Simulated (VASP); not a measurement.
# TmSb with LDA + U: from relaxation to properties

What structure does TmSb take at this level, and what are its properties? The steps: full relaxation (LDA + U), second relaxation, density, ELF and potential (LDA + U), band structure (LDA + U), density of states (LDA + U), bands along the symmetry lines (LDA + U + SOC), electric field gradients (LDA + U), volume scan with LDA + U and fit for LDA + U. The start is a cell from a database of measured crystal structures.

Program: VASP 6.6.1. Level of theory: LDA, DFT+U (Tm f 7 eV), spin-polarised from a ferromagnetic start (one magnetic atom a cell); plane waves and PAW (Tm, Sb), in the first sound run; inputs show where later runs differ. Results are calculated unless marked as measured.

Report form: the programs' logs are mostly left out.

The database entry behind the starting cell differs from later determinations by our own check (an axis about 0.4 % long against later determinations), so it need not match the best structure at ambient conditions.

### Step 1. The structure

Before any relaxation, the start is as follows. The structure is cubic, space group Fm-3m (No. 225). The conventional cell has a = 6.105 Å, b = 6.105 Å, c = 6.105 Å, α = 90.00°, β = 90.00°, γ = 90.00°. Nearest to Tm lie 6 Sb at 3.05 Å. Nearest to Sb lie 6 Tm at 3.05 Å. Farther neighbours are not listed.

### Step 2. Full relaxation (LDA + U)

The start need not lie at this functional's minimum. ISIF = 3 frees volume, shape and positions, and EDIFFG sets the threshold on forces and stress at which the search stops. LDA, the lowest rung, knows the local density alone. A Hubbard U penalises fractional filling of the localised shell, which semilocal functionals favour.

INCAR

```
SYSTEM = TmSb
PREC = Accurate
ENCUT = 450
EDIFF = 1E-06
NELM = 150
ISMEAR = 0
SIGMA = 0.05
LREAL = .FALSE.
ALGO = Normal
GGA = CA
NBANDS = 21
ISPIN = 2
MAGMOM = 2 0
LDAU = .TRUE.
LDAUTYPE = 2
LDAUL = 3 -1
LDAUU = 7 0
LDAUJ = 0 0
LDAUPRINT = 1
LASPH = .TRUE.
LMAXMIX = 6
AMIX = 0.2
BMIX = 1E-04
AMIX_MAG = 0.8
BMIX_MAG = 1E-04
LORBIT = 11
LWAVE = .FALSE.
LCHARG = .FALSE.
KPAR = 2
IBRION = 2
NSW = 60
ISIF = 3
EDIFFG = -0.01
```

POSCAR

```
TmSb
1.0
    0.0000000000      3.0527000000      3.0527000000
    3.0527000000      0.0000000000      3.0527000000
    3.0527000000      3.0527000000      0.0000000000
Tm Sb
1 1
Direct
    0.5000000000      0.5000000000      0.5000000000
    0.0000000000      0.0000000000      0.0000000000
```

KPOINTS

```
Automatic mesh
0
Gamma
6 6 6
0 0 0
```

The projector-augmented-wave data sets are Tm and Sb (PBE family, release 64).

Started as:

```bash
$ mpirun -np 2 vasp_std
```

Elapsed: 2.3 min, on 2 MPI ranks of Intel Xeon Platinum 8488C (Sapphire Rapids), shared host; peak memory 0.36 GiB.

The cell holds one magnetic atom, so no antiferromagnetic order fits into it. The k-mesh is coarse for a metal. DFT+U on an f shell has many metastable occupations, and no search among them was made. The PAW data sets were made with PBE, a small mismatch for LDA. The run keeps the 48 symmetry operations of its start, so it cannot find a distortion of lower symmetry.

Relaxation path:

```
step  energy less that of the first step (eV)  largest force (eV/Å)  pressure (GPa)  volume (Å³)
   1                                   0.0000                0.0000           -0.80        56.90
   2                                  -0.0018                0.0000            0.34        55.74
   3                                  -0.0021                0.0000            0.03        56.06
```

```csv
"conventional cell, symmetrised",before,after,change
a (Å),6.105,6.075,-0.5 %
b (Å),6.105,6.075,-0.5 %
c (Å),6.105,6.075,-0.5 %
volume (Å³/atom),28.45,28.03,-1.5 %
```

The relaxed structure:

```
Tm Sb
1.0
     0.00000    3.03767    3.03767
     3.03767    0.00000    3.03767
     3.03767    3.03767    0.00000
Tm Sb
1 1
Direct
  0.50000 0.50000 0.50000
  0.00000 0.00000 0.00000
```

This step gave:

```
electrons                                         : 28
bands                                             : 21
irreducible k-points                              : 16
symmetry operations                               : 48
free energy (TOTEN)                               : -8.233 eV
energy at zero smearing                           : -8.219 eV
Fermi energy                                      : 4.007 eV
pressure                                          : 0.03468 GPa
moment of the cell, from the last line of the log : 1.641 μB
metallic                                          : yes
SCF cycles over all ionic steps                   : 61
```

Spin moment in the PAW sphere by atom:

```csv
atom,spin moment in the PAW sphere (μB)
Tm1,1.54
Sb2,0.03
```

It ends with forces that vanish by symmetry and a pressure of 0.03 GPa. The volume lies -1.5 % from that of the database's start, which holds the thermal and zero-point expansion of its experiment.

### Step 3. Second relaxation

The basis stayed that of the start cell while the cell moved. A rerun from the cell reached resets it; the error of the finite cutoff stays.

INCAR is that of step 2.

POSCAR

```
TmSb
1.0
    0.0000000000      3.0376726779      3.0376726779
    3.0376726779      0.0000000000      3.0376726779
    3.0376726779      3.0376726779      0.0000000000
Tm Sb
1 1
Direct
    0.5000000000      0.5000000000      0.5000000000
    0.0000000000      0.0000000000      0.0000000000
```

KPOINTS is that of step 2.

Started as:

```bash
$ mpirun -np 2 vasp_std
```

The job ended after 6.1 min (2 MPI ranks; peak memory 0.37 GiB; 12 min of CPU time).

Little changed from the start: no atom moved by 0.005 Å and no cell edge by 0.1 %.

Numbers from this step:

| Item | Value |
| --- | --- |
| free energy (TOTEN) | -8.232 eV |
| Fermi energy | 4.017 eV |
| pressure | 0.01693 GPa |
| SCF cycles over all ionic steps | 205 |

It ends with forces that vanish by symmetry and a pressure of 0.02 GPa. The volume moved by only 0.13 %, so the volume is settled.

(Continued.)

[Lines on the potential files, build, host, timing and source positions are cut from VASP's logs without a mark.]

[Logs are printed without paths, hosts, clocks, repeated set-up lines and the standing remarks that a program may print on its own settings, such as how far it seeks lower states.]

[Hosts, paths, dates, database ids (printed as entryN), source tags and the programs' standing remarks are cut or masked in the printed files.]

[In band tables of VASP the shares of atoms and orbitals are scaled to a sum of 1 inside the atoms' spheres.]
